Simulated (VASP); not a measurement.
# Vibrations of GaP: a test of the settings, part 2 of 3

How far do the zone-centre frequencies of GaP depend on the numerical settings? The starting structure is a computed structure from the Materials Project.

VASP 6.6.1.

### Step 2. Reference modes (continued)

Level of this step: LDA; plane waves and PAW (Ga_d, P) (VASP).

OUTCAR, selected parts (step 2):

```text
ion  position               nearest neighbor table
   1  0.333  0.667  0.000-   4 2.33   4 2.33   4 2.33   3 2.34
   2  0.667  0.333  0.500-   3 2.33   3 2.33   3 2.33   4 2.34
   3  0.333  0.667  0.374-   2 2.33   2 2.33   2 2.33   1 2.34
   4  0.667  0.333  0.874-   1 2.33   1 2.33   1 2.33   2 2.34

  LATTYP: Found a hexagonal cell.
 ALAT       =     3.7990788790
 C/A-ratio  =     1.6494673815

 Subroutine GETGRP returns: Found 12 space group operations
 (whereof  6 operations were pure point group operations)

The static configuration has the point symmetry C_3v.
 The point group associated with its full space group is C_6v.

 Found     56 irreducible k-points:

   k-points           NKPTS =     56   k-points in BZ     NKDIM =     56   number of bands    NBANDS=     24

   dimension x,y,z NGX =    28 NGY =   28 NGZ =   48
   dimension x,y,z NGXF=    56 NGYF=   56 NGZF=   96

   ENCUT  =  450.0 eV  33.07 Ry    5.75 a.u.   6.57  6.57 10.84*2*pi/ulx,y,z

   NELECT =      36.0000    total number of electrons

 k-points in reciprocal lattice and weights: Automatic mesh
   0.00000000  0.00000000  0.00000000       0.002
   0.10000000  0.00000000  0.00000000       0.010
   0.20000000  0.00000000  0.00000000       0.010
   0.30000000  0.00000000  0.00000000       0.010
   0.40000000  0.00000000  0.00000000       0.010
   0.50000000  0.00000000  0.00000000       0.005
   0.10000000  0.10000000  0.00000000       0.010
   0.20000000  0.10000000  0.00000000       0.020
   0.30000000  0.10000000  0.00000000       0.020
[...]
0.40000000  0.20000000  0.50000000       0.010
   0.30000000  0.30000000  0.50000000       0.010

 average (electrostatic) potential at core
       1 -66.2663       2 -66.2663       3 -84.3048       4 -84.3048

  Total        0.0007637      0.0007637      0.0064652      0.0000000      0.0000000      0.0000000
  in kB        0.0156211      0.0156211      0.1322470      0.0000000      0.0000000      0.0000000
  external PRESSURE =       0.0544964 kB  Pullay stress =       0.0000000 kB

  energy-cutoff  :      450.00
  volume of cell :       78.33
      direct lattice vectors                 reciprocal lattice vectors
     3.799078879  0.000000000  0.000000000     0.263221700  0.151971119  0.000000000
    -1.899539440  3.290098820  0.000000000     0.000000000  0.303942238  0.000000000
     0.000000000  0.000000000  6.266456691     0.000000000  0.000000000  0.159579815

 POSITION                                       TOTAL-FORCE (eV/Angst)
 -----------------------------------------------------------------------------------
     -0.00000      2.19340      0.00070         0.000000      0.000000      0.001383
      1.89954      1.09670      3.13393        -0.000000     -0.000000      0.001383
     -0.00000      2.19340      2.34295         0.000000      0.000000     -0.001383
      1.89954      1.09670      5.47618        -0.000000     -0.000000     -0.001383
 -----------------------------------------------------------------------------------
    total drift:                                0.000000      0.000000      0.000046

 MACROSCOPIC STATIC DIELECTRIC TENSOR (including local field effects in DFT)
 ------------------------------------------------------
          10.146865     0.000000     0.000000
           0.000000    10.146865     0.000000
           0.000000     0.000000    10.614516
 ------------------------------------------------------

 PIEZOELECTRIC TENSOR (including local field effects)  for field in x, y, z        (C/m^2)
          XX          YY          ZZ          XY          YZ          ZX
  --------------------------------------------------------------------------------
  x    -0.00000    -0.00000     0.00000     0.00000     0.00000     0.41747
  y     0.00000    -0.00000     0.00000    -0.00000     0.41747     0.00000
  z     0.41781     0.41781    -0.90432     0.00000     0.00000     0.00000

 BORN EFFECTIVE CHARGES (including local field effects) (in |e|, cummulative output)
 ---------------------------------------------------------------------------------
 ion    1
    1     1.94177     0.00000    -0.00000
    2    -0.00000     1.94177     0.00000
    3     0.00000     0.00000     2.11218
 ion    2
[... 19 lines left out ...]
     -0.000000  2.193399  2.342951     0.000000   -0.000000    0.699680
      1.899539  1.096700  5.476180     0.000000   -0.000000   -0.699680

   2 f  =   10.977092 THz    68.971102 2PiTHz  366.156372 cm-1    45.397584 meV
             X         Y         Z           dx          dy          dz
     -0.000000  2.193399  0.000704    -0.000002    0.392227    0.000000
      1.899539  1.096700  3.133932    -0.000002    0.392227    0.000000
     -0.000000  2.193399  2.342951     0.000002   -0.588352   -0.000000
      1.899539  1.096700  5.476180     0.000002   -0.588352   -0.000000

   3 f  =   10.977092 THz    68.971102 2PiTHz  366.156372 cm-1    45.397584 meV
             X         Y         Z           dx          dy          dz
     -0.000000  2.193399  0.000704    -0.392227   -0.000002   -0.000000
      1.899539  1.096700  3.133932    -0.392227   -0.000002   -0.000000
     -0.000000  2.193399  2.342951     0.588352    0.000002    0.000000
      1.899539  1.096700  5.476180     0.588352    0.000002    0.000000

   4 f  =   10.860334 THz    68.237488 2PiTHz  362.261733 cm-1    44.914710 meV
             X         Y         Z           dx          dy          dz
     -0.000000  2.193399  0.000704    -0.000000   -0.000000    0.391622
      1.899539  1.096700  3.133932    -0.000000   -0.000000    0.391622
     -0.000000  2.193399  2.342951     0.000000    0.000000   -0.588755
      1.899539  1.096700  5.476180     0.000000    0.000000   -0.588755

   5 f  =   10.697309 THz    67.213173 2PiTHz  356.823812 cm-1    44.240494 meV
             X         Y         Z           dx          dy          dz
     -0.000000  2.193399  0.000704     0.000001   -0.367804    0.000000
      1.899539  1.096700  3.133932    -0.000001    0.367804    0.000000
     -0.000000  2.193399  2.342951     0.000001   -0.603921    0.000000
      1.899539  1.096700  5.476180    -0.000001    0.603921   -0.000000

   6 f  =   10.697309 THz    67.213173 2PiTHz  356.823812 cm-1    44.240494 meV
             X         Y         Z           dx          dy          dz
     -0.000000  2.193399  0.000704    -0.367804   -0.000001    0.000000
      1.899539  1.096700  3.133932     0.367804    0.000001    0.000000
     -0.000000  2.193399  2.342951    -0.603921   -0.000001   -0.000000
      1.899539  1.096700  5.476180     0.603921    0.000001   -0.000000

   7 f  =    6.969668 THz    43.791714 2PiTHz  232.483093 cm-1    28.824217 meV
             X         Y         Z           dx          dy          dz
     -0.000000  2.193399  0.000704    -0.000000    0.000000   -0.699680
      1.899539  1.096700  3.133932     0.000000   -0.000000    0.699680
     -0.000000  2.193399  2.342951    -0.000000    0.000000   -0.102214
      1.899539  1.096700  5.476180     0.000000    0.000000    0.102214

   8 f  =    2.275366 THz    14.296546 2PiTHz   75.898038 cm-1     9.410153 meV
             X         Y         Z           dx          dy          dz
     -0.000000  2.193399  0.000704    -0.000004   -0.603921    0.000000
      1.899539  1.096700  3.133932     0.000004    0.603921    0.000000
     -0.000000  2.193399  2.342951     0.000002    0.367804    0.000000
      1.899539  1.096700  5.476180    -0.000002   -0.367804    0.000000

   9 f  =    2.275366 THz    14.296546 2PiTHz   75.898038 cm-1     9.410153 meV
             X         Y         Z           dx          dy          dz
     -0.000000  2.193399  0.000704     0.603921   -0.000004   -0.000000
      1.899539  1.096700  3.133932    -0.603921    0.000004    0.000000
     -0.000000  2.193399  2.342951    -0.367804    0.000002   -0.000000
      1.899539  1.096700  5.476180     0.367804   -0.000002    0.000000

  10 f/i=    0.001046 THz     0.006571 2PiTHz    0.034884 cm-1     0.004325 meV
             X         Y         Z           dx          dy          dz
     -0.000000  2.193399  0.000704    -0.584937    0.063296   -0.000000
      1.899539  1.096700  3.133932    -0.584937    0.063296   -0.000000
     -0.000000  2.193399  2.342951    -0.389951    0.042196   -0.000000
      1.899539  1.096700  5.476180    -0.389951    0.042196   -0.000000

  11 f/i=    0.001046 THz     0.006571 2PiTHz    0.034884 cm-1     0.004325 meV
             X         Y         Z           dx          dy          dz
     -0.000000  2.193399  0.000704    -0.063296   -0.584937    0.000000
      1.899539  1.096700  3.133932    -0.063296   -0.584937    0.000000
     -0.000000  2.193399  2.342951    -0.042196   -0.389951    0.000000
      1.899539  1.096700  5.476180    -0.042196   -0.389951    0.000000

  12 f/i=    0.010122 THz     0.063596 2PiTHz    0.337622 cm-1     0.041860 meV
             X         Y         Z           dx          dy          dz
     -0.000000  2.193399  0.000704     0.000000   -0.000000   -0.588755
      1.899539  1.096700  3.133932     0.000000   -0.000000   -0.588755
     -0.000000  2.193399  2.342951     0.000000   -0.000000   -0.391622
      1.899539  1.096700  5.476180     0.000000   -0.000000   -0.391622

 MACROSCOPIC STATIC DIELECTRIC TENSOR IONIC CONTRIBUTION
 ------------------------------------------------------
           1.647468    -0.000000     0.000000
          -0.000000     1.647468    -0.000000
           0.000000    -0.000000     1.993174
 ------------------------------------------------------

 ELASTIC MODULI CONTR FROM IONIC RELAXATION (kBar)
 Direction    XX          YY          ZZ          XY          YZ          ZX
 --------------------------------------------------------------------------------
 XX        -310.8046    123.5733    164.8617     -0.0000     -0.0000     -0.0000
 YY         123.5733   -310.8046    164.8617      0.0000      0.0000      0.0000
 ZZ         164.8617    164.8617   -290.3295      0.0000     -0.0000      0.0000
 XY          -0.0000      0.0000      0.0000   -217.1889     -0.0000      0.0000
 YZ          -0.0000     -0.0000     -0.0000     -0.0000    -94.2312      0.0000
 ZX          -0.0000      0.0000      0.0000     -0.0000      0.0000   -114.9757
 --------------------------------------------------------------------------------

 PIEZOELECTRIC TENSOR IONIC CONTR  for field in x, y, z        (C/m^2)
          XX          YY          ZZ          XY          YZ          ZX
  --------------------------------------------------------------------------------
  x    -0.00000     0.00000     0.00000     0.00000     0.00000    -0.40953
  y    -0.00000     0.00000    -0.00000    -0.00000    -0.37075     0.00000
  z    -0.40646    -0.40646     0.71580    -0.00000     0.00000    -0.00000
```

Energies printed during the response cycles are not total energies of the cell.

Reference: the zone-centre modes are B1 (2) 375.2, E1 366.2, A1 362.3, E2 (2) 356.8, B1 (1) 232.5, E2 (1) 75.9 cm⁻¹.

### Step 3. Modes with a 5×5×3 mesh

Against step 2 the input has a 5×5×3 mesh.

Contents of INCAR:

```
SYSTEM = GaP
PREC = Accurate
ENCUT = 450
EDIFF = 1E-08
NELM = 100
ISMEAR = 0
SIGMA = 0.03
LREAL = .FALSE.
ALGO = Normal
GGA = CA
NBANDS = 24
LORBIT = 11
LWAVE = .FALSE.
LCHARG = .FALSE.
KPAR = 8
IBRION = 8
LEPSILON = .TRUE.
LPEAD = .TRUE.
ISIF = 2
```

Contents of POSCAR:

```
GaP
1.0
    3.7990788790      0.0000000000      0.0000000000
   -1.8995394395      3.2900988203      0.0000000000
    0.0000000000      0.0000000000      6.2664566905
Ga P
2 2
Direct
    0.3333333333      0.6666666667      0.0001122826
    0.6666666667      0.3333333333      0.5001122826
    0.3333333333      0.6666666667      0.3738877174
    0.6666666667      0.3333333333      0.8738877174
```

Contents of KPOINTS:

```
Automatic mesh
0
Gamma
5 5 3
0 0 0
```

PAW data sets: Ga_d and P (LDA family, release 64).

Run with:

```sh
mpirun -np 8 vasp_std
```

The log of the run:

```text
[banner, memory and clock lines left out]
running    8 mpi-ranks, on    1 nodes
[...]
[... a notice as in an earlier step ...]

 LDA part: xc-table for (Slater(with rela. corr.)+CA(PZ))
 , standard interpolation
 POSCAR, INCAR and KPOINTS ok, starting setup
[...]
entering main loop
       N       E                     dE             d eps       ncg     rms          rms(c)
DAV:   1     0.225981959682E+03    0.22598E+03   -0.16005E+04   480   0.204E+03
DAV:   2     0.243659473043E+01   -0.22355E+03   -0.21669E+03   536   0.441E+02
DAV:   3    -0.208111544985E+02   -0.23248E+02   -0.23034E+02   568   0.116E+02
DAV:   4    -0.214812560787E+02   -0.67010E+00   -0.66935E+00   600   0.221E+01
[...]
DAV:  17    -0.208084617053E+02    0.40802E-07   -0.55632E-08   568   0.167E-03    0.675E-03
DAV:  18    -0.208084616552E+02    0.50053E-07   -0.17338E-07   472   0.188E-03    0.323E-04
DAV:  19    -0.208084616567E+02   -0.14634E-08   -0.14254E-08   416   0.712E-04
   1 F= -.20808462E+02 E0= -.20808462E+02  d E =-.127004E-11
[...]
RMM:  17    -0.483346064213E-01    0.28400E-07    0.36705E-08  1725   0.401E-06    0.429E-08
 first order change of Fermi-energy  -0.13894E-04
 force on displaced ion       3 direction 1 : -10.641  -0.001  -0.000
 Born effective charge ion    3 direction 1 :  -1.931  -0.020   0.000
 Linear response progress:
  Degree of freedom:   4/  4
       N       E                     dE             d eps       ncg     rms          rms(c)
RMM:   1    -0.698714121018E-01   -0.69871E-01   -0.21111E-02  1555   0.177E+00
RMM:   2    -0.602385000683E-01    0.96329E-02   -0.13875E-02   986   0.905E-01    0.114E-01
RMM:   3    -0.599813535820E-01    0.25715E-03   -0.12618E-03  1001   0.393E-01    0.577E-02
RMM:   4    -0.600641511185E-01   -0.82798E-04   -0.42981E-05  1130   0.133E-01    0.200E-02
[...]
RMM:  15    -0.601548237622E-01    0.17473E-07   -0.44102E-07  1025   0.134E-05    0.107E-06
RMM:  16    -0.601547507372E-01    0.73025E-07   -0.22762E-07  1006   0.789E-06    0.339E-07
RMM:  17    -0.601547439046E-01    0.68326E-08   -0.79367E-08   728   0.524E-06    0.744E-08
 first order change of Fermi-energy   0.34093E+00
 force on displaced ion       3 direction 3 :   0.000   0.000 -13.004
 Born effective charge ion    3 direction 3 :   0.000  -0.000  -2.109
 Born effective charges drift removed
 Linear response finished
```

Elapsed: 57 s, on 8 MPI ranks of Intel Xeon 6975P-C (Granite Rapids), shared host; peak memory 2.8 GiB.

Parts of OUTCAR (step 3):

```text
  Total        0.1049215      0.1049215     -0.0574359      0.0000000     -0.0000000     -0.0000000
  in kB        2.1461789      2.1461789     -1.1748555      0.0000000     -0.0000000     -0.0000000
  external PRESSURE =       1.0391674 kB  Pullay stress =       0.0000000 kB

 POSITION                                       TOTAL-FORCE (eV/Angst)
 -----------------------------------------------------------------------------------
     -0.00000      2.19340      0.00070        -0.000000      0.000000      0.006566
      1.89954      1.09670      3.13393         0.000000     -0.000000      0.006566
     -0.00000      2.19340      2.34295         0.000000     -0.000000     -0.006566
      1.89954      1.09670      5.47618        -0.000000      0.000000     -0.006566
 -----------------------------------------------------------------------------------
    total drift:                                0.000000      0.000000      0.000037

 MACROSCOPIC STATIC DIELECTRIC TENSOR (including local field effects in DFT)
 ------------------------------------------------------
           9.636879     0.000000     0.000000
           0.000000     9.636879    -0.000000
           0.000000     0.000000    10.287056
 ------------------------------------------------------

 MACROSCOPIC STATIC DIELECTRIC TENSOR IONIC CONTRIBUTION
 ------------------------------------------------------
           1.625367    -0.000000     0.000000
          -0.000000     1.625367     0.000000
           0.000000     0.000000     1.981669
 ------------------------------------------------------

[... 1 part as in an earlier step ...]

[... 1 further part left out ...]
```

With a 5×5×3 mesh the modes are at the top B1 (2) 372.4, E1 367.0 cm⁻¹, at the bottom B1 (1) 232.9, E2 (1) 74.5 cm⁻¹, with 2 more of the listed ones between; the largest shift is -2.8 cm⁻¹, in B1 (2), from the reference.

### Step 4. Modes with a cutoff of 280 eV

Against step 2 the input has ENCUT = 280.

INCAR, as its differences from that of step 3:

```diff
@@ -2,3 +2,3 @@
 PREC = Accurate
-ENCUT = 450
+ENCUT = 280
 EDIFF = 1E-08
```

POSCAR is that of step 3.

Contents of KPOINTS:

```
Automatic mesh
0
Gamma
10 10 6
0 0 0
```

Run with:

```sh
mpirun -np 8 vasp_std
```

The log of the run:

```text
[... set-up lines as in an earlier step ...]
 entering main loop
       N       E                     dE             d eps       ncg     rms          rms(c)
DAV:   1     0.183502804781E+03    0.18350E+03   -0.12571E+04  2776   0.153E+03
DAV:   2    -0.319844353369E+01   -0.18670E+03   -0.18190E+03  2992   0.352E+02
DAV:   3    -0.210957582442E+02   -0.17897E+02   -0.17809E+02  3320   0.981E+01
DAV:   4    -0.215216001855E+02   -0.42584E+00   -0.42561E+00  3472   0.167E+01
[...]
DAV:  15    -0.208578596823E+02    0.25282E-06   -0.11279E-06  3416   0.695E-03    0.958E-04
DAV:  16    -0.208578596750E+02    0.72887E-08   -0.11659E-07  3640   0.191E-03    0.128E-03
DAV:  17    -0.208578596726E+02    0.24629E-08   -0.26314E-08  2576   0.154E-03
   1 F= -.20857860E+02 E0= -.20857860E+02  d E =-.104817E-21
 Linear response reoptimize wavefunctions to high precision
DAV:   1    -0.208578596732E+02   -0.60027E-09   -0.68778E-09  2288   0.122E-03
DAV:   2    -0.208578596734E+02   -0.24374E-09   -0.24901E-09  1752   0.388E-04
[...]
RMM:  17    -0.480226480495E-01    0.45834E-07    0.15728E-08 15750   0.214E-05    0.987E-08
 first order change of Fermi-energy  -0.22569E-04
 force on displaced ion       3 direction 1 : -10.675  -0.000   0.000
 Born effective charge ion    3 direction 1 :  -1.941  -0.001  -0.000
 Linear response progress:
  Degree of freedom:   4/  4
       N       E                     dE             d eps       ncg     rms          rms(c)
RMM:   1    -0.693253414015E-01   -0.69325E-01   -0.18816E-02  9388   0.170E+00
RMM:   2    -0.599348208624E-01    0.93905E-02   -0.12769E-02  5862   0.827E-01    0.118E-01
RMM:   3    -0.598183396956E-01    0.11648E-03   -0.17574E-03  6050   0.346E-01    0.570E-02
RMM:   4    -0.599220458269E-01   -0.10371E-03   -0.83605E-04  6818   0.117E-01    0.190E-02
[...]
RMM:  16    -0.599212227260E-01   -0.49117E-07   -0.17218E-07  5464   0.267E-05    0.281E-07
RMM:  17    -0.599211327814E-01    0.89945E-07   -0.81383E-08  4020   0.252E-05    0.139E-07
RMM:  18    -0.599210901214E-01    0.42660E-07   -0.49589E-08  3488   0.248E-05    0.776E-08
 first order change of Fermi-energy   0.43964E+00
 force on displaced ion       3 direction 3 :  -0.000  -0.000 -13.121
 Born effective charge ion    3 direction 3 :   0.000   0.000  -2.112
 Born effective charges drift removed
 Linear response finished
```

It took 1.8 min on 8 MPI ranks; peak memory 4.9 GiB.

OUTCAR, selected parts (step 4):

```text
  Total       -0.3383132     -0.3383132     -0.3318635      0.0000000      0.0000000      0.0000000
  in kB       -6.9202252     -6.9202252     -6.7882959      0.0000000      0.0000000      0.0000000
  external PRESSURE =      -6.8762487 kB  Pullay stress =       0.0000000 kB

 POSITION                                       TOTAL-FORCE (eV/Angst)
 -----------------------------------------------------------------------------------
     -0.00000      2.19340      0.00070        -0.000000      0.000000      0.001771
      1.89954      1.09670      3.13393        -0.000000     -0.000000      0.001771
     -0.00000      2.19340      2.34295         0.000000     -0.000000     -0.001771
      1.89954      1.09670      5.47618        -0.000000      0.000000     -0.001771
 -----------------------------------------------------------------------------------
    total drift:                               -0.000001     -0.000001      0.000375

 MACROSCOPIC STATIC DIELECTRIC TENSOR (including local field effects in DFT)
 ------------------------------------------------------
          10.139048     0.000000     0.000000
           0.000000    10.139048     0.000000
           0.000000     0.000000    10.605620
 ------------------------------------------------------

 MACROSCOPIC STATIC DIELECTRIC TENSOR IONIC CONTRIBUTION
 ------------------------------------------------------
           1.642760    -0.000000    -0.000000
          -0.000000     1.642760    -0.000000
          -0.000000    -0.000000     1.992757
 ------------------------------------------------------

[... 1 part as in an earlier step ...]

[... 1 further part left out ...]
```

With a cutoff of 280 eV the modes are at the top B1 (2) 375.7, E1 366.5 cm⁻¹, at the bottom B1 (1) 232.3, E2 (1) 77.6 cm⁻¹, with 2 more of the listed ones between; the largest shift is +1.7 cm⁻¹, in E2 (1), from the reference.

### A fault in the set-up: too coarse a k mesh for the dielectric tensor

The dielectric tensor of the phonon run in step 3 comes from a 5×5×3 mesh. It converges far more slowly with the k mesh than the energy does, because the transitions with the least energy weigh most and often lie in a small part of the zone. VASP doesn't warn of that, so only denser meshes can show it.

The rerun has a denser mesh (without the modes, to save time). Changes to INCAR:

```diff
-IBRION = 8
```

KPOINTS:

```
Automatic mesh
0
Gamma
10 10 6
0 0 0
```

The runs side by side:

| run | k mesh | ε∞ xx | ε∞ zz | Born charge zz of the first Ga (e) | Born charge zz of the first P (e) | wall time |
| --- | --- | --- | --- | --- | --- | --- |
| first run | 5×5×3 | 9.637 | 10.287 | 2.109 | -2.109 | 57 s |
| the same again | 5×5×3 | 9.637 | 10.287 | 2.109 | -2.109 | 1.7 min |
| test | 8×8×5 | 10.059 | 10.578 | 2.112 | -2.112 | 84 s |
| rerun | 10×10×6 | 10.147 | 10.615 | 2.112 | -2.112 | 2.3 min |

The last two rows agree within 0.088 in ε∞ and 0.001 e, so these results are converged in this setting to about that. The first run was on 8 MPI ranks of Intel Xeon 6975P-C (Granite Rapids), shared host. The new runs used another build of VASP 6.6.1, on 16 MPI ranks of AMD EPYC (Zen 4) in a virtual machine, shared host.

The same test was made on these other runs of the study:

| run | quantity | first | rerun | wall time, on various hosts |
| --- | --- | --- | --- | --- |
| LDA phonon run, 10×10×6 mesh, ENCUT 450 eV, rerun on 20×20×12 | ε∞ xx | 10.147 | 10.207 | 3.5 min (8 ranks) → 12 min (16 ranks) |
|  | ε∞ zz | 10.615 | 10.649 |  |
| LDA phonon run, 10×10×6 mesh, ENCUT 280 eV (step 4), rerun on 20×20×12 | ε∞ xx | 10.139 | 10.199 | 1.8 min (8 ranks) → 5.7 min (8 ranks) |
|  | ε∞ zz | 10.606 | 10.641 |  |

ε∞ xx goes from 9.637 to 10.147 (+5.3 %) and ε∞ zz goes from 10.287 to 10.615 (+3.2 %). These values supersede the first ones. Other numbers and conclusions that rest on the first run may be off too.

(Part 2 of 3 ends here.)

[Lines on the potential files, build, host, timing and source positions are cut from VASP's logs without a mark.]

[Logs are printed without paths, hosts, clocks, repeated set-up lines and the standing remarks that a program may print on its own settings, such as how far it seeks lower states.]

[Hosts, paths, dates, database ids (printed as entryN), source tags and the programs' standing remarks are cut or masked in the printed files.]
